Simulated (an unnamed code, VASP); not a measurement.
# Cross-check of ZnSe (Stilleite) between VASP and the unnamed code, part 2 of 2

Aim: how closely do two programs agree when they are given the same cell, functional and k mesh? The cell is taken from a series of runs on this material, whose earlier steps may have relaxed, scaled, displaced or heated it; both programs get it as it stands.

VASP 6.6.1 and the unnamed code.

So far: Starting point; VASP: zone-centre phonons, LDA.

## 3. The unnamed code: zone-centre phonons, LDA

Level of this step: the unnamed code beside VASP: Kohn-Sham DFT, plane waves, LDA (unnamed code).

The unnamed code runs on its default PAW (the set named soft_2) files.

The same cell, functional (in two slightly different forms) and mesh now go to the unnamed code, which takes its cutoff from its data sets.

input.yaml reads:

```yaml
crystal:
  lattice:
    - [0.0, 2.8478987395, 2.8478987395]
    - [2.8478987395, 0.0, 2.8478987395]
    - [2.8478987395, 2.8478987395, 0.0]
  atoms:
    - { symbol: Zn, position: [0.0, 0.0, 0.0] }
    - { symbol: Se, position: [0.75, 0.75, 0.75] }
kpoints:
  mp_grid: { grid: [9, 9, 9] }
hamiltonian:
  xc: lda
scf:
  occupations: { method: fixed }
output:
  eigenvalues: true
phonons:
  method: dfpt
  qmesh: [3, 3, 3]
  temperatures: { t_max: 1000, t_step: 50 }
  qpath:
    path:
      - [[0.0, 0.0, 0.0], [-0.5, -0.5, 0.0], [-0.375, -0.375, 0.25]]
      - [[-0.375, 0.0, 0.375], [0.0, 0.0, 0.0], [0.0, 0.0, 0.5], [-0.5, -0.25, 0.25], [-0.5, -0.5, 0.0]]
    npoints: 10
```

The run is started by

```console
$ dft run input.yaml --threads 8 --pin off --max-ram 16384MiB --backend cpu --events-out ev --progress --plain --runs-dir out
```

Numbers of over 12 decimals in the logs are rounded to 6 here.

The program printed:

```text
Warning: phonons: the dynamical matrix that this run interpolates holds no multipole term above the dipole-dipole one, and a site of this crystal is no centre of inversion, so its interpolated transverse optical and acoustic branches and sound speeds can stay off near Gamma, and the density of states and the thermodynamics with them. What a run solves at a wave vector of phonons.qpoints, Gamma apart, where the deck admits one, is free of this, and under fd what a larger phonons.supercell samples
Engine: dft, aarch64-unknown-linux-gnu
Pseudopotentials: kind: paw
Pseudopotential: Zn, paw, valence charge 12, recommended cutoff 420 eV (normal), Zn.paw
Pseudopotential: Se, paw, valence charge 16, recommended cutoff 420 eV (normal), Se.paw
Functional definition: SPW92
  exchange = slater_x
  correlation = pw_c
Crystal: 2 atoms, lattice volume = 46.196 Å³
Basis set: ecut = 420 eV, 893 PW (Γ), exchange–correlation on 54×54×54 points (8 copies of the dense FFT grid, shifted against one another)
Bands: 18, of which v1, the nominal top of the filled ones, is band 14 counted from 1 (13 counted from 0)
Symmetry: 24 space group operations
k-points: 35 of 729 (time reversal used)
Non-local potential: Zn, projectors of the file, l = 0: 2, l = 1: 2, l = 2: 3, l = 3: 1
Non-local potential: Se, projectors of the file, l = 0: 2, l = 1: 2, l = 2: 3, l = 3: 1
PAW form: soft (Blöchl's): semilocal exchange-correlation on the pseudo side does not see the compensation charge
PAW frozen core: Zn, regenerated for the run's functional, and the local potential with it (the file was generated under x = pbe(κ = 0.804, μ = 0.219515), c = pbe(β = 0.066725))
PAW frozen core: Se, regenerated for the run's functional, and the local potential with it (the file was generated under x = pbe(κ = 0.804, μ = 0.219515), c = pbe(β = 0.066725))
PAW one-centre angular grid: Zn, 590 points (default); XC on 64 Gauss nodes
PAW one-centre angular grid: Se, 590 points (default); XC on 64 Gauss nodes
Initial density: superposition of atomic densities (neutral atoms: chi_scale 0, normalization atom), corrected by the library's trained network
Initial wavefunctions: pseudopotential atomic-orbital guess
Functional: x = slater, c = lda
SCF iter   1: F=—  HF=-8630.810918 eV  |F-HF|=—  |Δ(HF+E_count)|=         —  Δρ=5.35e-3  dr2=8.31e-3  ethr=1.77e-3  ⟨swp⟩=5.0  Hψ=2876  notcnv=0  defer=63
preconditioner: auto → none  [insulator: Δε(μ)=0.934 eV  Ē_g=11.774 eV  n_scr=14 (ndim 8)  ℏωp=23.2 eV  f_vac=0.127  ε∞_Penn≈4.9]
SCF iter   2: F=—  HF=-8630.808437 eV  |F-HF|=—  |Δ(HF+E_count)|=   2.48e-3  Δρ=2.05e-3  dr2=9.16e-4  ethr=2.97e-5  ⟨swp⟩=2.0  Hψ=1264  notcnv=0  defer=66
SCF iter   3: F=—  HF=-8630.808324 eV  |F-HF|=—  |Δ(HF+E_count)|=   1.13e-4  Δρ=1.29e-3  dr2=3.33e-4  ethr=3.27e-6  ⟨swp⟩=2.0  Hψ=984  notcnv=0  defer=66
SCF iter   4: F=—  HF=-8630.808266 eV  |F-HF|=—  |Δ(HF+E_count)|=   5.87e-5  Δρ=3.24e-4  dr2=4.85e-5  ethr=1.19e-6  ⟨swp⟩=2.0  Hψ=979  notcnv=0  defer=65
SCF iter   5: F=—  HF=-8630.808241 eV  |F-HF|=—  |Δ(HF+E_count)|=   2.53e-5  Δρ=2.21e-5  dr2=3.22e-7  ethr=1.73e-7  ⟨swp⟩=2.0  Hψ=910  notcnv=0  defer=1
SCF iter   6: F=—  HF=-8630.808240 eV  |F-HF|=—  |Δ(HF+E_count)|=   1.08e-7  Δρ=4.35e-6  dr2=4.26e-9  ethr=1.15e-9  ⟨swp⟩=2.1  Hψ=1037  notcnv=0
SCF iter   7: F=—  HF=-8630.808240 eV  |F-HF|=—  |Δ(HF+E_count)|=  8.97e-10  Δρ=7.55e-7  dr2=1.82e-10  ethr=1.52e-11  ⟨swp⟩=2.5  Hψ=1113  notcnv=0
SCF iter   8: F=-8630.808240 eV  HF=-8630.808240 eV  |F-HF|=0.00e0  |Δ(HF+E_count)|=  4.91e-11  Δρ=7.83e-8  dr2=1.87e-12  ethr=1.00e-12  ⟨swp⟩=6.5  Hψ=3295  notcnv=0
SCF 1 converged in 8 iterations: F = -8630.808240 eV  dr2 = 1.87e-12
  greatest PAW one-centre occupation: 1.000 electrons in one spin orbital (limit 2), on the Se atom at site 1 (counted from 0), in its partial waves of l = 2
k-points: 125 of 729 (irreducible under 4 space group operations, time reversal used)
Initial density: read from a saved state, or passed on in memory by an earlier SCF of this step, an earlier step, the calling program or the single point that the run made first
iter 1 solved again at ethr=2.23e-8 eV; its pass at ethr=3.10e-3 eV (dr2=6.24e-6 eV) is discarded
SCF iter   1: F=—  HF=-8630.808241 eV  |F-HF|=—  |Δ(HF+E_count)|=         —  Δρ=1.96e-7  dr2=1.14e-11  ethr=2.23e-8  ⟨swp⟩=2.9  Hψ=16022  notcnv=0  defer=244
eigensolver tolerance schedule: the retry pair's looser diagonalisation over-reported the residual by 545984.70 of it (diagonalisation noise at an unbounded share of the residual, at the tolerance the schedule requests for it); recorded, not acted on — ethr = c·dr2/N_el stays at c = 1.0e-1
preconditioner: auto → none  [insulator: Δε(μ)=0.973 eV  Ē_g=11.789 eV  n_scr=14 (ndim 8)  ℏωp=23.2 eV  f_vac=0.114  ε∞_Penn≈4.9]
SCF iter   2: F=—  HF=-8630.808240 eV  |F-HF|=—  |Δ(HF+E_count)|=   6.42e-7  Δρ=1.32e-7  dr2=1.15e-11  ethr=1.00e-12  ⟨swp⟩=6.1  Hψ=9657  notcnv=0
SCF iter   3: F=-8630.808240 eV  HF=-8630.808240 eV  |F-HF|=1.82e-12  |Δ(HF+E_count)|=  1.82e-12  Δρ=8.56e-8  dr2=2.21e-12  ethr=1.00e-12  ⟨swp⟩=1.0  Hψ=5000  notcnv=0
SCF 2 converged in 3 iterations: F = -8630.808240 eV  dr2 = 2.21e-12
NSCF: frozen V_eff on 6 k-points
[...]
SCF iter   4: F=-8630.806890 eV  HF=-8630.806890 eV  |F-HF|=4.08e-8  |Δ(HF+E_count)|=   2.92e-7  Δρ=1.26e-5  dr2=4.23e-8  ethr=1.22e-9
SCF 1 converged in 4 iterations: F = -8630.806890 eV  dr2 = 4.23e-8
DFPT response loops at Γ: mixed as the last ones told, above
NSCF: frozen V_eff on 35 k-points
NSCF: frozen V_eff on 75 k-points
DFPT response loops at q = (0, 0, 0) (fractional): mixed as the last ones told, above
NSCF: frozen V_eff on 810 k-points
DFPT response loops at q = (0, 0, 0.333333) (fractional): preconditioner auto → Resta (q_TF=auto, 2.510 Å⁻¹)  ε∞=7.9 (no band partly filled); β = 1.00, the filter's whole step (`scf.mixing.beta` (0.50) is not read by the response loops at its default; to damp them type it under 1.00, their step now; it binds the ground state too); Broyden in place of MSR1
NSCF: frozen V_eff on 450 k-points
DFPT response loops at q = (0, 0.333333, 0.333333) (fractional): mixed as the last ones told, above
NSCF: frozen V_eff on 810 k-points
DFPT response loops at q = (0, 0.333333, -0.333333) (fractional): mixed as the last ones told, above
SCF converged after 8 iterations
Free energy (F): -8630.808240 eV
Harris-Foulkes:  -8630.808240 eV  (|F-HF|=0.00e0)
Internal energy: -8630.808240 eV  (E = F + TS)
E sigma→0 (E₀):  -8630.808240 eV
Fermi energy:    6.251402 eV
--- Per-component energies (eV) ---
  E_band       = -398.663699
  E_kinetic    = 250.420761
  E_local      = -4425.999923  (includes V_loc(G=0)·N_el)
  E_nonlocal   = 27.934788
  E_hartree    = 2042.950366
  E_xc         = -238.687871
  E_vxc        = -151.502339  (∫ρ·V_xc dr)
  E_paw        = -3583.727303  (= ΣΔE_a)
  E_vpaw       = -185.416750  (= ΣTr[D̂ρ^β])
  E_aug_tail   = -0.000951  (compensation charges beyond the density's cutoff)
  E_ewald      = -2707.472611
  E_core_change = 3.774504  (= ΣΔE_core)
  E_smearing   = -0.000000  (= −TS)
  E_closure    = 0.000000  (closes the sum)
  Σ components = -8630.808240   (vs F -8630.808240, Δ=0.00e0)
--- Band table (eV; the first three rows and the last of 35) ---
  k-point 0: bands = [... 10 lower, -0.0067, 6.2514, 6.2514, 6.2514, 7.2245, 11.9713, 11.9713, 11.9713]
  k-point 1: bands = [... 10 lower, -0.0079, 5.0698, 6.1311, 6.1311, 8.1585, 11.8648, 12.1740, 12.1740]
  k-point 2: bands = [... 10 lower, -0.0077, 3.5351, 5.8569, 5.8569, 8.7459, 12.3395, 12.5365, 12.5365]
  k-point 34: bands = [... 10 lower, 0.2553, 1.5979, 3.3979, 3.9219, 11.3447, 11.5440, 12.8807, 14.5047]
--- Phonons (Γ-DFPT): 2 representative perturbations + reference (Σ response iterations 6) ---
  ASR residual: 4.565e-5 → 0.000e0 eV/Å²; symmetrization residual: 1.331e-6 eV/Å²
  ASR residual per site (eV/Å²): 1.54e-5 4.56e-5
  Γ frequencies (cm⁻¹): 0.00 0.00 0.00 193.35 193.35 193.35
  Unit cell's response to a homogeneous field: 3 representative field directions (Σ response iterations 15)
  ε∞ (high-frequency dielectric tensor):
        7.780463     0.000000    -0.000000
        0.000000     7.780463     0.000000
       -0.000000     0.000000     7.780463
  ε⁰ (static dielectric tensor): not given — the deck does not say what the cell's rigid motions are, and on a molecule in a box or a wire the rigid rotations would enter the sum over the modes at Γ. For a crystal or a slab, whose only rigid motions are the translations, set phonons.rigid_motions: translations.
  Born effective charges Z* (e; rows j = field, columns β = displacement):
    site 0:
         2.08138   -0.00000    0.00000
         0.00000    2.08138    0.00000
        -0.00000    0.00000    2.08138
    site 1:
        -2.08138    0.00000   -0.00000
        -0.00000   -2.08138   -0.00000
         0.00000   -0.00000   -2.08138
  Z* charge neutrality: 4.160e-4 e pre-enforcement
  solved inside a basis spanned on the 9×9×9 k-mesh, on 12×12×12 k-points transformed towards the longest dipole: ε∞ is read to err by 2.1e-2, Z* by 1.7e-2 e; Z* is corrected for what the basis lacks
  optical modes at Γ without the LO–TO term, one row a degenerate level:
      ω (cm⁻¹)  modes    IR ((D/Å)²/amu)
        193.35      3             8.3828
  optical modes at Γ + LO–TO along q̂ = [1.0000, 0.0000, 0.0000]:
      ω (cm⁻¹)  modes    IR ((D/Å)²/amu)
        193.35      2             5.5886
        232.30      1             2.7943
  optical modes at Γ + LO–TO along q̂ = [0.0000, 1.0000, 0.0000]:
      ω (cm⁻¹)  modes    IR ((D/Å)²/amu)
        193.35      2             5.5886
        232.30      1             2.7943
  optical modes at Γ + LO–TO along q̂ = [0.0000, 0.0000, 1.0000]:
      ω (cm⁻¹)  modes    IR ((D/Å)²/amu)
        193.35      2             5.5886
        232.30      1             2.7943
--- Phonons (arbitrary-q DFPT): 4 irreducible q on the 3×3×3 mesh ---
  q = [0.0000, 0.0000, 0.0000] (star 1, of the zone-centre solve; hermiticity 5.41e-7, symmetrization 1.22e-11): -0.00 -0.00 -0.00 193.35 193.35 193.35
  q = [0.0000, 0.0000, 0.3333] (star 8, 2 solved perturbations on 405 of 729 k-point pairs; hermiticity 3.45e-7, symmetrization 3.67e-12): 53.41 53.41 134.98 192.11 192.11 212.56
  q = [0.0000, 0.3333, 0.3333] (star 6, 4 solved perturbations in 720 linear systems a pass and spin channel, the states on 225 of 729 k-point pairs; hermiticity 3.90e-7, symmetrization 2.36e-13): 70.80 70.80 138.08 191.88 191.88 215.15
  q = [0.0000, 0.3333, -0.3333] (star 12, 4 solved perturbations in 1260 linear systems a pass and spin channel, the states on 405 of 729 k-point pairs; hermiticity 2.76e-7, symmetrization 2.06e-12): 72.74 96.50 158.92 180.32 191.21 207.38
  sum rule: each row above includes the acoustic sum rule's correction from the zone centre's row sums; it moved no ω² by more than (0.40 cm⁻¹)²
  mesh force constants: q→R imaginary residual 0.00e0; ASR residual 4.565e-5 → 0.000e0 eV/Å²; symmetrization residual 4.441e-15 eV/Å²
  interpolated dispersion: 63 rows × 6 modes
  density of states and harmonic sums: on the 21×21×21 q-mesh, interpolated from the force constants of a 3×3×3 supercell (with the dipole–dipole term)
  largest difference from the sums on the solved wave vectors: F 2.79e-2 eV, S 3.75e-5 and C_V 9.54e-6 eV/K
  zero-point energy: 0.054139 eV/cell   skipped modes (ω ≤ 0): 3   left out of the sums: 5.40e-5 of the cell's modes: C_V's classical limit lies that fraction below 3 k_B per atom; for a crystal, a wire or a layer, F and S can be off by more, and a phonons.interpolated_qmesh denser along its periods is the remedy for the sampling
```

The job ended after 45 s (8 threads of Arm Neoverse V2, shared host; peak memory 1.3 GiB).

## 4. Side by side

Known differences besides the potentials themselves: the two LDA forms differ slightly; fixed occupations in the unnamed code, narrow Gaussian smearing in VASP; VASP's run holds the zone centre alone; VASP's response is taken on the typed mesh, the unnamed code refines its own for the field response alone; the data sets hold 28 valence electrons in the unnamed code (on its default PAW (the set named soft_2) files) and 18 in VASP; the cutoff is 420 eV in the unnamed code and 500 eV in VASP; VASP's log shows a relativistic correction to its local exchange, the unnamed code's none. Total energies have different zeros and are not compared.

Compared:

| quantity | unnamed code | VASP | difference |
| --- | --- | --- | --- |
| ε∞ xx | 7.78 | 8.41 | -7.48 % |
| ε∞ yy | 7.78 | 8.41 | -7.48 % |
| ε∞ zz | 7.78 | 8.41 | -7.48 % |
| Born charge of Zn1 (mean of the diagonal) (e) | 2.08 | 2.10 | -0.02 |
| Born charge of Se2 (mean of the diagonal) (e) | -2.08 | -2.10 | +0.02 |
| optical mode 1 to 3 (cm⁻¹) | 193.3 | 196.3 | -1.52 % |

Modes are paired by rising frequency, not by their patterns, so a pair may set unlike modes beside each other; they are those without the splitting of longitudinal modes.

## 5. Outcome

| Property | Result |
| --- | --- |
| difference in ε∞ xx (zone-centre phonons, LDA) | -7.5 % |

In words: The difference in ε∞ xx is -7.5 % (zone-centre phonons, LDA), beyond the 5 % picked in this series as the mark of a large difference. The data sets hold unlike numbers of valence electrons (28 in the unnamed code and 18 in VASP), so part of the differences comes from the potentials. What causes the difference of the zone-centre phonons, LDA pair stays open here. How closely two codes agree says nothing of how well the functional describes the real material.

## Going back: too coarse a k mesh for the dielectric tensor

The run discussed here is from an earlier part, so its input isn't shown above.

The dielectric tensor of VASP's phonon run of ZnSe at LDA comes from a 9×9×9 mesh. It converges far more slowly with the k mesh than the energy does, because the transitions with the least energy weigh most and often lie in a small part of the zone. VASP doesn't warn of that, so only denser meshes can show it.

The rerun has a denser mesh (without the modes, to save time). Changes to INCAR:

```diff
-IBRION = 8
-KPAR = 2
+KPAR = 8
```

KPOINTS:

```
Automatic mesh
0
Gamma
27 27 27
0 0 0
```

KPAR shares the k points among the ranks. The runs of the test:

| run | k mesh | ε∞ xx | Born charge xx of the first Zn (e) | Born charge xx of the first Se (e) |
| --- | --- | --- | --- | --- |
| first run | 9×9×9 | 8.409 | 2.102 | -2.102 |
| the same again | 9×9×9 | 8.409 | 2.102 | -2.102 |
| test | 14×14×14 | 7.777 | 2.076 | -2.076 |
| test | 18×18×18 | 7.698 | 2.074 | -2.074 |
| rerun | 27×27×27 | 7.671 | 2.073 | -2.073 |

The last two rows agree within 0.028 in ε∞ and 0.001 e, so these results are converged in this setting to about that. The first run was on 2 MPI ranks of Intel Xeon Platinum 8559C (Emerald Rapids), shared host. The new runs used another build of VASP 6.6.1, on 8 MPI ranks of AMD EPYC (Zen 4) in a virtual machine, shared host.

ε∞ xx goes from 8.409 to 7.671 (-8.8 %). The new values replace the first ones. The other numbers above are still those of the first settings.

Beside the unnamed code, whose run is unchanged and keeps its own mesh (differences are the unnamed code less VASP):

| quantity | unnamed code | VASP, first | VASP, rerun | difference, first | difference, rerun |
| --- | --- | --- | --- | --- | --- |
| ε∞ xx | 7.780 | 8.409 | 7.671 | -0.629 | +0.110 |
| mean Born charge of the first Zn (e) | 2.081 | 2.102 | 2.073 | -0.020 | +0.008 |
| mean Born charge of the first Se (e) | -2.081 | -2.102 | -2.073 | +0.020 | -0.008 |

The rerun lies closer to the unnamed code in every row, so VASP's set-up was at least part of the first difference there.

[Lines on the potential files, build, host, timing and source positions are cut from VASP's logs without a mark.]

[Logs are printed without paths, hosts, clocks, repeated set-up lines and the standing remarks that a program may print on its own settings, such as how far it seeks lower states.]

[Hosts, paths, dates, database ids (printed as entryN), source tags and the programs' standing remarks are cut or masked in the printed files.]
